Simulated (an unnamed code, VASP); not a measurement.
# Cross-check of SnS2 between VASP and the unnamed code, part 2 of 2

Aim: how closely do two programs agree when they are given the same cell, functional and k mesh? The cell is taken from a series of runs on this material, whose earlier steps may have relaxed, scaled, displaced or heated it; both programs get it as it stands.

VASP 6.6.1 and the unnamed code.

So far: Starting point; the unnamed code: dielectric response, LDA.

**3. VASP: dielectric response, LDA**

Level of this step: LDA; plane waves and PAW (Sn_d, S) (VASP).

The same cell, functional (in two slightly different forms) and mesh now go to VASP, with its own data sets.

Lines of VASP's logs that name or quote its potential files are left out.

Input file INCAR:

```
SYSTEM = SnS2
PREC = Accurate
ENCUT = 400
EDIFF = 1E-08
NELM = 120
ISMEAR = 0
SIGMA = 0.01
LREAL = .FALSE.
ALGO = Normal
GGA = PW92
NBANDS = 32
LORBIT = 11
LWAVE = .FALSE.
LCHARG = .FALSE.
ISIF = 2
LEPSILON = .TRUE.
LASPH = .TRUE.
GGA_COMPAT = .FALSE.
EFERMI = MIDGAP
KPAR = 2
```

Input file POSCAR:

```
SnS2
1.0
    3.6329521129      0.0000000000      0.0000000000
   -1.8164760564      3.1462288205      0.0000000000
    0.0000000000      0.0000000000     11.4301507373
Sn S
2 4
Direct
    0.3333333334      0.6666666668      0.6251043855
    0.6666666668      0.3333333334      0.1251043855
    0.6666666668      0.3333333334      0.7532371345
    0.3333333334      0.6666666668      0.2532371345
    0.0000000001      0.0000000001      0.9966604800
    0.0000000001      0.0000000001      0.4966604800
```

Input file KPOINTS:

```
Automatic mesh
0
Gamma
6 6 2
0 0 0
```

The projector-augmented-wave data sets are Sn_d and S (LDA family, release 64).

Command:

```bash
$ mpirun -np 2 vasp_std
```

Numbers of over 12 decimals in the logs are rounded to 6 here.

Log:

```text
[banner, memory and clock lines left out]
running    2 mpi-ranks, on    1 nodes
 distrk:  each k-point on    1 cores,    2 groups
 distr:  one band on    1 cores,    1 groups

 POSCAR found type information on POSCAR SnS
 POSCAR found :  2 types and       6 ions
|                                                                             |
|               ----> ADVICE to this user running VASP <----                  |
|                                                                             |
|     You enforced a specific xc type in the INCAR file but a different       |
|     [... a line on the potential file left out ...]
|     I HOPE YOU KNOW WHAT YOU ARE DOING!                                     |
|                                                                             |

 LDA part: xc-table for (Slater(with rela. corr.)+PW92), standard interpolation
 POSCAR, INCAR and KPOINTS ok, starting setup
 FFT: planning ... GRIDC
 FFT: planning ... GRID_SOFT
 FFT: planning ... GRID
 WAVECAR not read
 entering main loop
       N       E                     dE             d eps       ncg     rms          rms(c)
DAV:   1     0.475363226818E+03    0.47536E+03   -0.21038E+04   920   0.172E+03
DAV:   2     0.378585346468E+02   -0.43750E+03   -0.42462E+03   944   0.481E+02
DAV:   3    -0.279846638952E+02   -0.65843E+02   -0.64638E+02  1112   0.165E+02
DAV:   4    -0.310587102440E+02   -0.30740E+01   -0.30618E+01  1080   0.401E+01
DAV:   5    -0.311694595853E+02   -0.11075E+00   -0.11072E+00  1264   0.744E+00    0.125E+01
DAV:   6    -0.302175553792E+02    0.95190E+00   -0.18815E+00  1240   0.126E+01    0.864E+00
DAV:   7    -0.301369650857E+02    0.80590E-01   -0.75621E-01  1280   0.472E+00    0.134E+00
DAV:   8    -0.301189138305E+02    0.18051E-01   -0.11104E-01  1240   0.278E+00    0.940E-01
DAV:   9    -0.301185666609E+02    0.34717E-03   -0.66985E-03  1128   0.439E-01    0.226E-01
DAV:  10    -0.301185069863E+02    0.59675E-04   -0.87968E-04  1304   0.269E-01    0.178E-01
DAV:  11    -0.301184935603E+02    0.13426E-04   -0.16941E-04  1096   0.727E-02    0.485E-02
DAV:  12    -0.301184927428E+02    0.81747E-06   -0.93446E-06  1256   0.202E-02    0.162E-02
DAV:  13    -0.301184924163E+02    0.32650E-06   -0.57308E-06  1296   0.215E-02    0.663E-03
DAV:  14    -0.301184923818E+02    0.34574E-07   -0.49957E-07  1192   0.541E-03    0.475E-03
DAV:  15    -0.301184923636E+02    0.18160E-07   -0.62187E-08  1048   0.171E-03    0.327E-03
DAV:  16    -0.301184923612E+02    0.23583E-08   -0.79298E-09   736   0.595E-04
   1 F= -.30118492E+02 E0= -.30118492E+02  d E =0.000000E+00
 Linear response reoptimize wavefunctions to high precision
DAV:   1    -0.301184923605E+02    0.73487E-09   -0.60555E-09   848   0.569E-04
DAV:   2    -0.301184923607E+02   -0.19008E-09   -0.11129E-09   696   0.260E-04
DAV:   3    -0.301184923607E+02   -0.46384E-10   -0.25859E-10   728   0.130E-04
 Linear response G [H, r] |phi>, progress :
  Direction:   1
       N       E                     dE             d eps       ncg     rms
RMM:   1    -0.871582178707E+02   -0.87158E+02    0.21630E+03  1098   0.368E+02
RMM:   2    -0.151390751643E+03   -0.64233E+02   -0.19069E+02  1804   0.530E+01
RMM:   3    -0.153295974469E+03   -0.19052E+01   -0.75410E+00  1731   0.153E+01
RMM:   4    -0.153543432364E+03   -0.24746E+00   -0.73559E-01  1848   0.483E+00
RMM:   5    -0.153594899352E+03   -0.51467E-01   -0.18444E-01  1930   0.191E+00
RMM:   6    -0.153598849789E+03   -0.39504E-02   -0.27845E-02  1894   0.712E-01
RMM:   7    -0.153600177779E+03   -0.13280E-02   -0.83969E-03  2025   0.317E-01
RMM:   8    -0.153600398973E+03   -0.22119E-03    0.24331E-03  2065   0.131E-01
RMM:   9    -0.153600117131E+03    0.28184E-03    0.25993E-03  2158   0.647E-02
RMM:  10    -0.153600289486E+03   -0.17235E-03    0.11822E-02  2173   0.336E-02
RMM:  11    -0.153600373481E+03   -0.83995E-04   -0.17428E-03  2177   0.215E-02
RMM:  12    -0.153600293005E+03    0.80476E-04    0.47725E-03  2088   0.166E-02
RMM:  13    -0.153600048696E+03    0.24431E-03    0.28741E-03  2055   0.145E-02
RMM:  14    -0.153600069000E+03   -0.20304E-04    0.44835E-03  2050   0.136E-02
RMM:  15    -0.153599949106E+03    0.11989E-03    0.48954E-03  2050   0.132E-02
RMM:  16    -0.153599948645E+03    0.46086E-06    0.56468E-03  2062   0.131E-02
RMM:  17    -0.153599917901E+03    0.30744E-04    0.44290E-03  2044   0.130E-02
 Linear response G [H, r] |phi>, progress :
  Direction:   2
       N       E                     dE             d eps       ncg     rms
RMM:   1    -0.997819639970E+02   -0.99782E+02    0.20515E+03  1080   0.369E+02
RMM:   2    -0.176905441853E+03   -0.77123E+02   -0.17377E+02  1799   0.531E+01
RMM:   3    -0.179950016156E+03   -0.30446E+01   -0.75824E+00  1729   0.156E+01
RMM:   4    -0.180294948146E+03   -0.34493E+00   -0.98061E-01  1872   0.482E+00
[...]
Linear response to external field (no local field effect), progress :
  Direction:   1
       N       E                     dE             d eps       ncg     rms          rms(c)
RMM:   1    -0.101853738662E+01   -0.10185E+01    0.30406E+00  1186   0.116E+01
RMM:   2    -0.277858056570E+01   -0.17600E+01   -0.10818E+00  1804   0.292E+00
RMM:   3    -0.279983133558E+01   -0.21251E-01   -0.65356E-02  1772   0.652E-01
RMM:   4    -0.280121826026E+01   -0.13869E-02   -0.40621E-03  1801   0.188E-01
[...]
RMM:   3    -0.338026311164E+01   -0.24273E-01   -0.37172E-02  1719   0.642E-01
RMM:   4    -0.338148875575E+01   -0.12256E-02   -0.33574E-03  1774   0.197E-01
RMM:   5    -0.338163728619E+01   -0.14853E-03   -0.58763E-04  1831   0.589E-02
RMM:   6    -0.338164648414E+01   -0.91979E-05   -0.48684E-05  1819   0.151E-02
RMM:   7    -0.338164724586E+01   -0.76173E-06   -0.55356E-06  1819   0.502E-03
RMM:   8    -0.338164734574E+01   -0.99877E-07    0.14556E-06  1784   0.216E-03
RMM:   9    -0.338164734105E+01    0.46911E-08   -0.32505E-06  1638   0.126E-03
RMM:  10    -0.338164734419E+01   -0.31422E-08   -0.17298E-06  1384   0.982E-04
RMM:  11    -0.338164736588E+01   -0.21685E-07   -0.26859E-06  1254   0.882E-04
RMM:  12    -0.338164736725E+01   -0.13685E-08    0.97940E-07  1155   0.830E-04
RMM:  13    -0.338164737635E+01   -0.91093E-08   -0.18925E-05  1132   0.802E-04
RMM:  14    -0.338164736247E+01    0.13881E-07   -0.52940E-07  1121   0.790E-04
RMM:  15    -0.338164736412E+01   -0.16447E-08   -0.15513E-05  1113   0.782E-04
 change of polarisation eV/A/(eV/A) component  3 :    -0.001     0.001     6.763
 dielectric tensor                  component  3 :    -0.001     0.001    10.367
 Linear response to external field, progress :
  Direction:   1
       N       E                     dE             d eps       ncg     rms          rms(c)
RMM:   1    -0.141877573237E+01   -0.14188E+01    0.19700E+00  2241   0.120E+01
RMM:   2    -0.343177937903E+01   -0.20130E+01   -0.10970E+00  3346   0.288E+00    0.325E+00
RMM:   3    -0.324211065828E+01    0.18967E+00   -0.28200E-01  3015   0.198E+00    0.164E+00
RMM:   4    -0.329576025830E+01   -0.53650E-01   -0.23944E-01  3344   0.171E+00    0.458E-01
RMM:   5    -0.332632455268E+01   -0.30564E-01   -0.20318E-02  3077   0.604E-01    0.137E-01
RMM:   6    -0.332631936953E+01    0.51831E-05   -0.22332E-03  3214   0.213E-01    0.333E-02
RMM:   7    -0.332839604656E+01   -0.20767E-02   -0.98590E-04  3423   0.103E-01    0.366E-02
RMM:   8    -0.332817209212E+01    0.22395E-03   -0.21050E-04  3117   0.471E-02    0.553E-03
RMM:   9    -0.332814821087E+01    0.23881E-04    0.26866E-05  3566   0.173E-02    0.162E-03
RMM:  10    -0.332821018901E+01   -0.61978E-04    0.23958E-05  3357   0.565E-03    0.519E-04
RMM:  11    -0.332819646422E+01    0.13725E-04    0.26553E-05  3591   0.233E-03    0.128E-04
RMM:  12    -0.332819805398E+01   -0.15898E-05    0.13111E-05  3379   0.131E-03    0.823E-05
RMM:  13    -0.332819709121E+01    0.96277E-06    0.17741E-05  3061   0.103E-03    0.432E-05
RMM:  14    -0.332819598757E+01    0.11036E-05    0.10429E-05  2655   0.913E-04    0.244E-05
RMM:  15    -0.332819571424E+01    0.27332E-06    0.13647E-05  2406   0.872E-04    0.130E-05
RMM:  16    -0.332819516836E+01    0.54588E-06    0.28403E-05  2400   0.861E-04    0.666E-06
 change of polarisation eV/A/(eV/A) component  1 :     6.330    -1.516     0.001
 dielectric tensor                  component  1 :     9.767    -2.100     0.001
 Linear response to external field, progress :
  Direction:   2
       N       E                     dE             d eps       ncg     rms          rms(c)
RMM:   1    -0.138709825163E+01   -0.13871E+01    0.22869E+00  2217   0.118E+01
RMM:   2    -0.343377122781E+01   -0.20467E+01   -0.10612E+00  3367   0.291E+00    0.325E+00
RMM:   3    -0.324217579976E+01    0.19160E+00   -0.28165E-01  2973   0.199E+00    0.164E+00
RMM:   4    -0.329629520639E+01   -0.54119E-01   -0.24611E-01  3330   0.172E+00    0.461E-01
RMM:   5    -0.332430525720E+01   -0.28010E-01   -0.17980E-02  3059   0.595E-01    0.102E-01
RMM:   6    -0.332656393300E+01   -0.22587E-02   -0.17793E-03  3289   0.199E-01    0.323E-02
RMM:   7    -0.332791797927E+01   -0.13540E-02   -0.37262E-04  3469   0.675E-02    0.190E-02
RMM:   8    -0.332803359864E+01   -0.11562E-03   -0.32261E-05  3274   0.244E-02    0.355E-03
RMM:   9    -0.332823132702E+01   -0.19773E-03    0.11212E-05  3319   0.800E-03    0.150E-03
RMM:  10    -0.332822816833E+01    0.31587E-05   -0.28314E-05  3683   0.361E-03    0.385E-04
RMM:  11    -0.332822884161E+01   -0.67328E-06   -0.18571E-05  3558   0.157E-03    0.158E-04
RMM:  12    -0.332822597001E+01    0.28716E-05   -0.17058E-05  3287   0.109E-03    0.505E-05
RMM:  13    -0.332822595168E+01    0.18331E-07   -0.16301E-05  2835   0.906E-04    0.409E-05
RMM:  14    -0.332822554734E+01    0.40435E-06   -0.22901E-05  2500   0.859E-04    0.128E-05
RMM:  15    -0.332822525290E+01    0.29443E-06   -0.20018E-05  2247   0.833E-04    0.729E-06
 change of polarisation eV/A/(eV/A) component  2 :    -1.515     6.330     0.000
 dielectric tensor                  component  2 :    -2.099     9.767     0.001
 Linear response to external field, progress :
  Direction:   3
       N       E                     dE             d eps       ncg     rms          rms(c)
RMM:   1    -0.144342648695E+01   -0.14434E+01    0.22587E-01  1232   0.112E+01
RMM:   2    -0.335590891826E+01   -0.19125E+01   -0.88482E-01  1804   0.285E+00    0.436E+00
RMM:   3    -0.260675390057E+01    0.74916E+00   -0.21096E+00  1615   0.362E+00    0.159E+00
RMM:   4    -0.259994831351E+01    0.68056E-02   -0.21222E-01  1749   0.135E+00    0.979E-01
RMM:   5    -0.263319264639E+01   -0.33244E-01   -0.51182E-02  1554   0.872E-01    0.300E-01
RMM:   6    -0.263224738662E+01    0.94526E-03   -0.75447E-03  1776   0.334E-01    0.102E-01
RMM:   7    -0.264032852990E+01   -0.80811E-02   -0.10723E-03  1749   0.118E-01    0.244E-02
RMM:   8    -0.264037225916E+01   -0.43729E-04   -0.68841E-05  1768   0.404E-02    0.203E-02
RMM:   9    -0.264035757746E+01    0.14682E-04   -0.34164E-05  1765   0.129E-02    0.998E-03
RMM:  10    -0.264051500294E+01   -0.15743E-03    0.20168E-05  1875   0.863E-03    0.190E-03
RMM:  11    -0.264054323434E+01   -0.28231E-04    0.88669E-06  1886   0.300E-03    0.653E-04
RMM:  12    -0.264053182372E+01    0.11411E-04    0.60241E-06  1751   0.147E-03    0.282E-04
RMM:  13    -0.264053542774E+01   -0.36040E-05    0.86547E-06  1915   0.888E-04    0.165E-04
RMM:  14    -0.264053498254E+01    0.44520E-06   -0.17740E-06  1545   0.706E-04    0.935E-05
RMM:  15    -0.264053488846E+01    0.94081E-07    0.72488E-06  1558   0.675E-04    0.132E-05
RMM:  16    -0.264053474994E+01    0.13853E-06    0.43444E-06  1159   0.650E-04    0.864E-06
 change of polarisation eV/A/(eV/A) component  3 :    -0.001     0.001     5.056
 dielectric tensor                  component  3 :    -0.001     0.001     8.003
 Born effective charges drift removed
```

From OUTCAR (step 3):

```text
ion  position               nearest neighbor table
   1  0.333  0.667  0.625-   3 2.56   3 2.56   3 2.56   6 2.56   6 2.56   6 2.56
   2  0.667  0.333  0.125-   4 2.56   4 2.56   4 2.56   5 2.56   5 2.56   5 2.56
   3  0.667  0.333  0.753-   1 2.56   1 2.56   1 2.56
   4  0.333  0.667  0.253-   2 2.56   2 2.56   2 2.56
   5  0.000  0.000  0.997-   2 2.56   2 2.56   2 2.56
   6  0.000  0.000  0.497-   1 2.56   1 2.56   1 2.56

  LATTYP: Found a hexagonal cell.
 ALAT       =     3.6329521129
 C/A-ratio  =     3.1462431604

 Subroutine GETGRP returns: Found 12 space group operations
 (whereof  6 operations were pure point group operations)

The static configuration has the point symmetry C_3v.
 The point group associated with its full space group is C_6v.

 Found     14 irreducible k-points:

   k-points           NKPTS =     14   k-points in BZ     NKDIM =     14   number of bands    NBANDS=     32

   dimension x,y,z NGX =    24 NGY =   24 NGZ =   80
   dimension x,y,z NGXF=    48 NGYF=   48 NGZF=  160

   ENCUT  =  400.0 eV  29.40 Ry    5.42 a.u.   5.92  5.92 18.64*2*pi/ulx,y,z

   NELECT =      52.0000    total number of electrons

 k-points in reciprocal lattice and weights: Automatic mesh
   0.00000000  0.00000000  0.00000000       0.014
   0.16666667  0.00000000  0.00000000       0.083
   0.33333333  0.00000000  0.00000000       0.083
   0.50000000  0.00000000  0.00000000       0.042
   0.16666667  0.16666667  0.00000000       0.083
   0.33333333  0.16666667  0.00000000       0.167
   0.33333333  0.33333333  0.00000000       0.028
   0.00000000  0.00000000  0.50000000       0.014
   0.16666667  0.00000000  0.50000000       0.083
[...]
0.33333333  0.16666667  0.50000000       0.167
   0.33333333  0.33333333  0.50000000       0.028

 average (electrostatic) potential at core
       1-101.1877       2-101.1877       3 -85.9450       4 -85.9450       5 -85.9492
       6 -85.9492

  Total       -0.0830215     -0.0830215     -0.0974156     -0.0000000      0.0000000      0.0000000
  in kB       -1.0181210     -1.0181210     -1.1946402     -0.0000000      0.0000000      0.0000000
  external PRESSURE =      -1.0769607 kB  Pullay stress =       0.0000000 kB

  energy-cutoff  :      400.00
  volume of cell :      130.65
      direct lattice vectors                 reciprocal lattice vectors
     3.632952113  0.000000000  0.000000000     0.275258239  0.158920418  0.000000000
    -1.816476056  3.146228821  0.000000000     0.000000000  0.317840836  0.000000000
     0.000000000  0.000000000 11.430150737     0.000000000  0.000000000  0.087487910

 POSITION                                       TOTAL-FORCE (eV/Angst)
 -----------------------------------------------------------------------------------
      0.00000      2.09749      7.14504         0.000000      0.000000     -0.000761
      1.81648      1.04874      1.42996         0.000000     -0.000000     -0.000761
      1.81648      1.04874      8.60961         0.000000      0.000000     -0.009162
      0.00000      2.09749      2.89454        -0.000000     -0.000000     -0.009162
      0.00000      0.00000     11.39198         0.000000     -0.000000      0.009923
      0.00000      0.00000      5.67690        -0.000000      0.000000      0.009923
 -----------------------------------------------------------------------------------
    total drift:                                0.000000     -0.000000     -0.000027

 MACROSCOPIC STATIC DIELECTRIC TENSOR (including local field effects in DFT)
 ------------------------------------------------------
           9.767258     0.000000     0.000000
           0.000000     9.767258     0.000000
           0.000000     0.000000     8.003235
 ------------------------------------------------------

 PIEZOELECTRIC TENSOR (including local field effects)  for field in x, y, z        (C/m^2)
          XX          YY          ZZ          XY          YZ          ZX
  --------------------------------------------------------------------------------
  x     0.00000     0.00000     0.00000     0.00000    -0.00000    -0.04299
  y     0.00000     0.00000     0.00000     0.00000    -0.04298    -0.00000
  z     0.01635     0.01635    -0.03993     0.00000     0.00000     0.00000

 BORN EFFECTIVE CHARGES (including local field effects) (in |e|, cummulative output)
 ---------------------------------------------------------------------------------
 ion    1
    1     4.96561     0.00000     0.00000
    2     0.00000     4.96561    -0.00000
    3    -0.00000     0.00000     2.01223
 ion    2
    1     4.96561     0.00000     0.00000
    2     0.00000     4.96561     0.00000
    3     0.00000     0.00000     2.01223
 ion    3
    1    -2.49114    -0.00000    -0.00000
    2    -0.00000    -2.49114     0.00000
    3    -0.00000     0.00000    -0.96927
 ion    4
    1    -2.49114    -0.00000     0.00000
    2    -0.00000    -2.49114     0.00000
    3     0.00000     0.00000    -0.96927
 ion    5
    1    -2.47447    -0.00000     0.00000
    2    -0.00000    -2.47447    -0.00000
    3     0.00000    -0.00000    -1.04296
 ion    6
    1    -2.47447    -0.00000     0.00000
    2    -0.00000    -2.47447     0.00000
    3     0.00000     0.00000    -1.04296
```

The dielectric response converges more slowly with the mesh than energies do, so tensor and charges may still move on a finer one.

**4. Comparison**

Known differences besides the potentials themselves: fixed occupations in the unnamed code, narrow Gaussian smearing in VASP; VASP's response is taken on the typed mesh, the unnamed code refines its own for the field response alone; the cutoff is 420 eV in the unnamed code and 400 eV in VASP; VASP's log shows a relativistic correction to its local exchange, the unnamed code's none. Total energies have different zeros and are not compared.

The two programs side by side:

```csv
quantity,unnamed code,VASP,difference
ε∞ xx,9.24,9.77,-5.42 %
ε∞ yy,9.24,9.77,-5.42 %
ε∞ zz,7.67,8.00,-4.22 %
Born charge of Sn1 (mean of the diagonal) (e),3.92,3.98,-0.07
Born charge of S3 (mean of the diagonal) (e),-1.96,-1.98,+0.02
```

**5. Outcome**

```json
{
  "difference in ε∞ xx (dielectric response, LDA)": "-5.4 %"
}
```

**Reading.** The difference in ε∞ xx is -5.4 % (dielectric response, LDA), beyond the 5 % picked in this series as the mark of a large difference. What causes the difference of the dielectric response, LDA pair stays open here. 1 further pair of this series is not shown here. How closely two codes agree says nothing of how well the functional describes the real material.

**Correction: too coarse a k mesh for the dielectric tensor**

The dielectric tensor of VASP's dielectric run in step 3 comes from a 6×6×2 mesh. It converges far more slowly with the k mesh than the energy does, because the transitions with the least energy weigh most and often lie in a small part of the zone. VASP doesn't warn of that, so only denser meshes can show it.

The rerun has a denser mesh.

KPOINTS:

```
Automatic mesh
0
Gamma
12 12 4
0 0 0
```

Before and after:

| run | k mesh | ε∞ xx | ε∞ zz | Born charge xx of the first Sn (e) | Born charge xx of the first S (e) |
| --- | --- | --- | --- | --- | --- |
| first run | 6×6×2 | 9.767 | 8.003 | 4.966 | -2.491 |
| the same again | 6×6×2 | 9.767 | 8.003 | 4.966 | -2.491 |
| test | 9×9×3 | 9.176 | 7.598 | 4.876 | -2.455 |
| rerun | 12×12×4 | 9.092 | 7.564 | 4.866 | -2.454 |

The last two rows agree within 0.084 in ε∞ and 0.010 e, so these results are converged in this setting to about that. The first run was on 2 MPI ranks of Intel Xeon at 3.10GHz (Skylake/Cascade Lake), shared host. The new runs used another build of VASP 6.6.1, on 16 MPI ranks of AMD EPYC (Zen 4) in a virtual machine, shared host.

ε∞ xx goes from 9.767 to 9.092 (-6.9 %) and ε∞ zz goes from 8.003 to 7.564 (-5.5 %). The new values replace the first ones. The other numbers above are still those of the first settings.

Beside the unnamed code, whose run is unchanged and keeps its own mesh (differences are the unnamed code less VASP):

| quantity | unnamed code | VASP, first | VASP, rerun | difference, first | difference, rerun |
| --- | --- | --- | --- | --- | --- |
| ε∞ xx | 9.238 | 9.767 | 9.092 | -0.529 | +0.146 |
| ε∞ zz | 7.665 | 8.003 | 7.564 | -0.338 | +0.101 |
| mean Born charge of the first Sn (e) | 3.916 | 3.981 | 3.918 | -0.065 | -0.002 |
| mean Born charge of the first S (e) | -1.962 | -1.984 | -1.962 | +0.022 | 0.000 |

The rerun lies closer to the unnamed code in every row, so VASP's set-up was at least part of the first difference there.

[Lines on the potential files, build, host, timing and source positions are cut from VASP's logs without a mark.]

[Logs are printed without paths, hosts, clocks, repeated set-up lines and the standing remarks that a program may print on its own settings, such as how far it seeks lower states.]

[Hosts, paths, dates, database ids (printed as entryN), source tags and the programs' standing remarks are cut or masked in the printed files.]

[VASP runs that did not converge can be left out without a line of their own.]
